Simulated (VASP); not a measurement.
# Tb3Si (P6_3/mmc) in VASP: reference runs

How does Tb3Si come out in PBE? The cell is run as given.

All numbers are computed with VASP 6.6.1; they aren't measurements. Logs are shortened: lines on timing, memory, paths and dates and some standing lists are left out, and cuts for length are marked.

## Step 1: The structure

It takes space group P6_3/mmc (No. 194, hexagonal). The conventional cell has a = 6.723 Å, b = 6.723 Å, c = 5.101 Å, α = 90.00°, β = 90.00°, γ = 120.00°. Around Tb (site symmetry mm2) lie 4 Si at 3.13 to 3.36 Å and 8 Tb at 3.14 to 3.58 Å. Around Si (site symmetry -6m2) lie 12 Tb at 3.13 to 3.36 Å.

The cell comes from a database or a generator and needn't be the stable form of this composition.

## Step 2: Single point, PBE, collinear spin, ferromagnetic start

Input file INCAR:

```
ALGO     = Normal         # electronic algorithm
EDIFF    = 1E-7           # SCF threshold, eV
ENCUT    = 520            # plane-wave cutoff, eV
GGA      = PE             # functional
ISIF     = 2              # what is computed and relaxed
ISMEAR   = -1             # smearing method
ISPIN    = 2              # spin polarisation
LASPH    = True           # aspherical terms in the spheres
LCHARG   = False          # write CHGCAR
LMAXMIX  = 6              # l up to which the mixer works
LORBIT   = 11             # projections on sites
LREAL    = False          # projectors in reciprocal space
LWAVE    = False          # write WAVECAR
MAGMOM   = 6 6 6 6 6 6 0 0 # initial moments
NBANDS   = 75             # bands
NELM     = 150            # most SCF steps
PREC     = Accurate       # precision mode
SIGMA    = 0.05           # smearing width, eV
```

Input file KPOINTS:

```
k-points
0
Gamma
  5 5 5
```

Input file POSCAR:

```
Tb3Si
1.0
    6.7234658452      0.0000000000      0.0000000000
   -3.3617329226      5.8226922234      0.0000000000
    0.0000000000      0.0000000000      5.1010800000
Tb Si
6 2
Direct
    0.1775545050      0.3551090100      0.2500000000
    0.1775545050      0.8224454950      0.2500000000
    0.6448909900      0.8224454950      0.2500000000
    0.8224454950      0.6448909900      0.7500000000
    0.8224454950      0.1775545050      0.7500000000
    0.3551090100      0.1775545050      0.7500000000
    0.3333333333      0.6666666667      0.7500000000
    0.6666666667      0.3333333333      0.2500000000
```

Potentials or basis: VASP PAW PBE potentials, release 64 (Tb, Si).

Launch:

```console
$ cat potpaw_PBE.64/Tb/POTCAR potpaw_PBE.64/Si/POTCAR > POTCAR
$ mpirun -np 1 vasp_std > vasp.out
```

OUTCAR:

```text
EDIFF = 1E-7
   ENCUT = 520
   GGA = PE
   ISIF = 2
   ISMEAR = -1
   ISPIN = 2
   LASPH = True
   LORBIT = 11
   LREAL = False
   NELM = 150
   PREC = Accurate

 ion  position               nearest neighbor table
   1  0.178  0.355  0.250-   7 3.13   7 3.13   2 3.14   3 3.14   6 3.28   6 3.28   5 3.28   5 3.28

   2  0.178  0.822  0.250-   7 3.13   7 3.13   1 3.14   3 3.14   6 3.28   6 3.28   4 3.28   4 3.28

   3  0.645  0.822  0.250-   7 3.13   7 3.13   1 3.14   2 3.14   5 3.28   5 3.28   4 3.28   4 3.28

   4  0.822  0.645  0.750-   8 3.13   8 3.13   5 3.14   6 3.14   3 3.28   3 3.28   2 3.28   2 3.28

   5  0.822  0.178  0.750-   8 3.13   8 3.13   4 3.14   6 3.14   3 3.28   3 3.28   1 3.28   1 3.28

   6  0.355  0.178  0.750-   8 3.13   8 3.13   4 3.14   5 3.14   2 3.28   2 3.28   1 3.28   1 3.28

   7  0.333  0.667  0.750-   2 3.13   2 3.13   1 3.13   1 3.13   3 3.13   3 3.13
   8  0.667  0.333  0.250-   5 3.13   5 3.13   4 3.13   4 3.13   6 3.13   6 3.13

  LATTYP: Found a hexagonal cell.
 ALAT       =     6.7234658452
 C/A-ratio  =     0.7586979866

  Lattice vectors:

 A1 = (   6.7234658452,   0.0000000000,   0.0000000000)
 A2 = (  -3.3617329226,   5.8226922234,   0.0000000000)
 A3 = (   0.0000000000,   0.0000000000,   5.1010800000)

Analysis of symmetry for initial positions (statically):
=====================================================================
 Subroutine PRICEL returns:
 Original cell was already a primitive cell.

 Routine SETGRP: Setting up the symmetry group for a
 hexagonal supercell.

 Subroutine GETGRP returns: Found 24 space group operations
 (whereof 12 operations were pure point group operations)
 out of a pool of 24 trial point group operations.

The static configuration has the point symmetry D_3d.
 The point group associated with its full space group is D_6h.

Analysis of symmetry for dynamics (positions and initial velocities):
=====================================================================
 Subroutine PRICEL returns:
 Original cell was already a primitive cell.

 Routine SETGRP: Setting up the symmetry group for a
 hexagonal supercell.

 Subroutine GETGRP returns: Found 24 space group operations
 (whereof 12 operations were pure point group operations)
 out of a pool of 24 trial point group operations.

The dynamic configuration has the point symmetry D_3d.
 The point group associated with its full space group is D_6h.

Analysis of structural, dynamic, and magnetic symmetry:
=====================================================================
 Subroutine PRICEL returns:
 Original cell was already a primitive cell.

 Routine SETGRP: Setting up the symmetry group for a
 hexagonal supercell.

 Subroutine GETGRP returns: Found 24 space group operations
 (whereof 12 operations were pure point group operations)
 out of a pool of 24 trial point group operations.

The overall configuration has the point symmetry D_3d.
 The point group associated with its full space group is D_6h.

 Subroutine INISYM returns: Found 24 space group operations
 (whereof 12 operations are pure point group operations),
 and found     1 'primitive' translations

----------------------------------------------------------------------------------------

                                     Primitive cell

  volume of cell :     199.7005

  direct lattice vectors                    reciprocal lattice vectors
     6.723465845  0.000000000  0.000000000     0.148732815  0.085870931  0.000000000
    -3.361732923  5.822692223  0.000000000     0.000000000  0.171741861  0.000000000
[... 65 lines left out ...]
  0.200000 -0.000000  0.400000     12.000000
  0.400000 -0.000000  0.400000     12.000000
  0.200000  0.200000  0.400000     12.000000
  0.400000  0.200000  0.400000     12.000000
   k-points           NKPTS =     15   k-points in BZ     NKDIM =     15   number of bands    NBANDS=     75
   number of dos      NEDOS =    301   number of ions     NIONS =      8
   total plane-waves  NPLWV = 100000
   dimension x,y,z NGX =    50 NGY =   50 NGZ =   40
   dimension x,y,z NGXF=   100 NGYF=  100 NGZF=   80
   ions per type =               6   2
   NGX,Y,Z   is equivalent  to a cutoff of  12.36, 12.36, 13.04 a.u.
   NGXF,Y,Z  is equivalent  to a cutoff of  24.73, 24.73, 26.07 a.u.
 SYSTEM =  unknown system
   PREC   = accura    normal or accurate (medium, high low for compatibility)
   ISTART =      0    job   : 0-new  1-cont  2-samecut
   ICHARG =      2    charge: 1-file 2-atom 10-const
   ISPIN  =      2    spin polarized calculation?
   LNONCOLLINEAR =      F non collinear calculations
   LSORBIT =      F    spin-orbit coupling
   LASPH  =      T    aspherical Exc in radial PAW
   ENCUT  =  520.0 eV  38.22 Ry    6.18 a.u.  12.50 12.50  9.48*2*pi/ulx,y,z
   NELM   =    150;   NELMIN=  2; NELMDL= -5     # of ELM steps
   EDIFF  = 0.1E-06   stopping-criterion for ELM
   LREAL  =      F    real-space projection
   EDIFFG = 0.1E-05   stopping-criterion for IOM
   NSW    =      0    number of steps for IOM
   IBRION =     -1    ionic relax: 0-MD 1-quasi-New 2-CG
   NFREE  =      0    steps in history (QN), initial steepest desc. (CG)
   ISIF   =      2    stress and relaxation
   ISYM   =      2    0-nonsym 1-usesym 2-fastsym
   POTIM  = 0.5000    time-step for ionic-motion
   TEBEG  =    0.0;   TEEND  =   0.0 temperature during run
   PSTRESS=    0.0 pullay stress
   NELECT =     122.0000    total number of electrons
   NUPDOWN=      -1.0000    fix difference up-down
   EMIN   =  10.00;   EMAX   =-10.00  energy-range for DOS
   EFERMI =   0.00;   METHOD = LEGACY
   ISMEAR =    -1;   SIGMA  =   0.05  broadening in eV -4-tet -1-fermi 0-gaus
   EFERMI_NEDOS =   21; number of points for ismear=-14 and -15
   IALGO  =     38    algorithm
   IMIX   =      4    mixing-type and parameters
     AMIX     =   0.40;   BMIX     =  1.00
     AMIX_MAG =   1.60;   BMIX_MAG =  1.00
  volume/ion in A,a.u.               =      24.96       168.46
  Fermi-wavevector in a.u.,A,eV,Ry     =   1.389105  2.625028 26.253972  1.929612
  Thomas-Fermi vector in A             =   2.513167
   LORBIT       =     11    0 simple, 1 ext, 2 COOP (PROOUT), +10 PAW based schemes
   GGA     = PE    functional components
   LHFCALC =     F    Hartree Fock is set to
   AEXX    =    0.0000 exact exchange contribution
   IVDW    =     0    specifies the selected vdW correction
   LEPSILON=     F    determine dielectric tensor
   LRPA    =     F    only Hartree local field effects (RPA)
 spin polarized calculation
  energy-cutoff  :      520.00
  volume of cell :      199.70
 maximum number of plane-waves:      5407
 NGX is ok and might be reduce to    50
   NGX = 25   NGY = 25   NGZ = 19

 number of electron     121.9999986 magnetization      27.9999994

 Free energy of the ion-electron system (eV)
  ---------------------------------------------------
  ext. energy  EPLUGINS =         0.00000000
  ---------------------------------------------------
  free energy    TOTEN  =       -68.37149800 eV

  energy without entropy =      -68.16714423  energy(sigma->0) =      -68.26932112

 E-fermi :   4.8575     XC(G=0): -10.6887

 val. band max:        4.8533601333   @ k =   0.4000  -0.0000   0.0000
 cond. band min:       4.8591542462   @ k =   0.2000  -0.0000   0.0000
 fundamental gap:      0.0057941129
 Fermi energy:         4.8574866396

 spin component 1

 k-point     1 :       0.0000    0.0000    0.0000
  band No.  band energies     occupation
      1     -41.3126      1.00000
      2     -41.2001      1.00000
      3     -41.1979      1.00000
      4     -41.1979      1.00000
      5     -41.1435      1.00000
      6     -41.1435      1.00000
[... 1129 lines left out ...]
     72       2.5242      1.00000
     73       2.7457      1.00000
 Fermi energy:         4.8574866396

 spin component 2

 k-point     1 :       0.0000    0.0000    0.0000
  band No.  band energies     occupation
      1     -39.0317      1.00000
      2     -38.8879      1.00000
      3     -38.8866      1.00000
      4     -38.8866      1.00000
      5     -38.8174      1.00000
      6     -38.8174      1.00000
[... 1129 lines left out ...]
     72       5.4691      0.00000
     73       5.4722      0.00000
 [bands above 73 left out]

------------------------ aborting loop because EDIFF is reached ----------------------------------------

  FORCE on cell =-STRESS in cart. coord.  units (eV):
  Direction    XX          YY          ZZ          XY          YZ          ZX
  --------------------------------------------------------------------------------------
  -------------------------------------------------------------------------------------
  Total        0.7690847      0.7690847      2.6965047      0.0000000      0.0000000      0.0000000
  in kB        6.1702899      6.1702899     21.6337889      0.0000000      0.0000000      0.0000000
  external PRESSURE =      11.3247895 kB  Pullay stress =       0.0000000 kB

 VOLUME and BASIS-vectors are now :
 -----------------------------------------------------------------------------
  energy-cutoff  :      520.00
  volume of cell :      199.70
      direct lattice vectors                 reciprocal lattice vectors
     6.723465845  0.000000000  0.000000000     0.148732815  0.085870931  0.000000000
    -3.361732923  5.822692223  0.000000000     0.000000000  0.171741861  0.000000000
     0.000000000  0.000000000  5.101080000     0.000000000  0.000000000  0.196036918

 POSITION                                       TOTAL-FORCE (eV/Angst)
 -----------------------------------------------------------------------------------
      0.00000      2.06769      1.27527        -0.000000     -0.099034      0.000000
     -1.57106      4.78885      1.27527        -0.085766      0.049517      0.000000
      1.57106      4.78885      1.27527         0.085766      0.049517      0.000000
      3.36173      3.75500      3.82581        -0.000000      0.099034      0.000000
      4.93279      1.03385      3.82581         0.085766     -0.049517     -0.000000
      1.79067      1.03385      3.82581        -0.085766     -0.049517     -0.000000
     -0.00000      3.88179      3.82581        -0.000000      0.000000      0.000000
      3.36173      1.94090      1.27527        -0.000000      0.000000      0.000000
 -----------------------------------------------------------------------------------
    total drift:                               -0.000001      0.000000     -0.000000

  FREE ENERGIE OF THE ION-ELECTRON SYSTEM (eV)
  ---------------------------------------------------
  free  energy   TOTEN  =       -68.3714980040 eV

  energy  without entropy=      -68.1671442291  energy(sigma->0) =      -68.26932112

 total charge

# of ion       s       p       d       f       tot
--------------------------------------------------
    1        2.063   5.610   0.545   8.218  16.436
    2        2.063   5.610   0.545   8.218  16.436
    3        2.063   5.610   0.545   8.218  16.436
    4        2.063   5.610   0.545   8.218  16.436
    5        2.063   5.610   0.545   8.218  16.436
    6        2.063   5.610   0.545   8.218  16.436
    7        0.756   0.831   0.000   0.000   1.586
    8        0.756   0.831   0.000   0.000   1.586
--------------------------------------------------
tot         13.886  35.321   3.273  49.306 101.787

 magnetization (x)

# of ion       s       p       d       f       tot
--------------------------------------------------
    1       -0.019  -0.078  -0.243   5.542   5.201
    2       -0.019  -0.078  -0.243   5.542   5.201
    3       -0.019  -0.078  -0.243   5.542   5.201
    4       -0.019  -0.078  -0.243   5.542   5.201
    5       -0.019  -0.078  -0.243   5.542   5.201
    6       -0.019  -0.078  -0.243   5.542   5.201
    7       -0.006  -0.030   0.000   0.000  -0.036
    8       -0.006  -0.030   0.000   0.000  -0.036
--------------------------------------------------
tot         -0.127  -0.527  -1.458  33.249  31.137
```

It took 1.7 h on 1 thread of AMD EPYC 7R43 (Zen 3), shared host; peak memory 0.55 GiB.

Results:

```yaml
Free_energy: -68.3715 eV
Pressure: 1.1 GPa
Largest_force: 0.099 eV/Å
Net_moment: 28.00 μB per cell
Site_moments: Tb +5.20; Si -0.04 μB
Valence_electrons_inside_the_program's_atomic_spheres: Tb 16.44; Si 1.59
```

Forces in eV/Å, atoms in the order of the input:
```
Tb   0.000 -0.099  0.000
Tb  -0.086  0.050  0.000
Tb   0.086  0.050  0.000
Tb   0.000  0.099  0.000
Tb   0.086 -0.050  0.000
Tb  -0.086 -0.050  0.000
Si   0.000  0.000  0.000
Si   0.000  0.000  0.000
```

Stress tensor (GPa, compression positive):
```
0.62 0.00 0.00
0.00 0.62 0.00
0.00 0.00 2.16
```

Levels at points of the mesh, in eV from the Fermi level:
Spin up:
```
           k point  band 71  band 72  band 73  band 74  band 75
(0.00, 0.00, 0.00)    -2.45    -2.45    -2.32    -2.32    -1.73
```
Spin down:
| k point | band 44 | band 45 | band 46 | band 47 | band 48 | band 49 | band 50 | band 51 |
| --- | --- | --- | --- | --- | --- | --- | --- | --- |
| (0.00, 0.00, 0.00) | -0.19 | -0.14 | -0.14 | -0.11 | -0.06 | -0.03 | -0.01 | 0.09 |

Caveat: the magnetic or orbital state may not be the lowest; the bands computed are all filled at some k points, so no gap is given; spin-orbit coupling is left out, which moves the levels of the heavy elements; without U or exact exchange the f levels are misplaced, which can close gaps and shift moments and volumes.

A second look at the settings:

There is a warning in the output of the VASP run above:

```
Your highest band is occupied at some k-points! Unless you are
performing a calculation for an insulator or semiconductor, without
unoccupied bands, you have included TOO FEW BANDS!! Please increase
the parameter NBANDS in file INCAR to ensure that the highest band
is unoccupied at all k-points. It is always recommended to include
a few unoccupied bands to accelerate the convergence of
molecular-dynamics runs (even for insulators or semiconductors),
since the presence of unoccupied bands improves wavefunction
prediction and helps to suppress 'band-crossings'.
```

With 75 bands the highest one wasn't always empty. A run without an empty band can't tell whether further states should be occupied, and if they should, its results are off.

The run was repeated with this line in the INCAR, all else as before:

```
NBANDS = 105
```

The warning no longer appears.

|  | first run | second run |
| --- | --- | --- |
| energy per atom, σ → 0 (eV) | -8.5337 | -8.8093 |
| pressure (GPa) | 1.13 | -0.94 |
| size of the cell's net moment (μB) | 28.00 | 35.43 |
| largest force on an atom (eV/Å) | 0.099 | 0.103 |

With the change the net moment rises by 7.43 μB and the energy per atom falls by 0.2756 eV. The two runs also end with different moments, so these changes may include one of magnetic state.

Both runs used VASP 6.6.1, the later one in a build with local bug fixes that don't change this comparison. The second took 45 min on one core of an Intel Xeon 6975P-C, on a shared host.
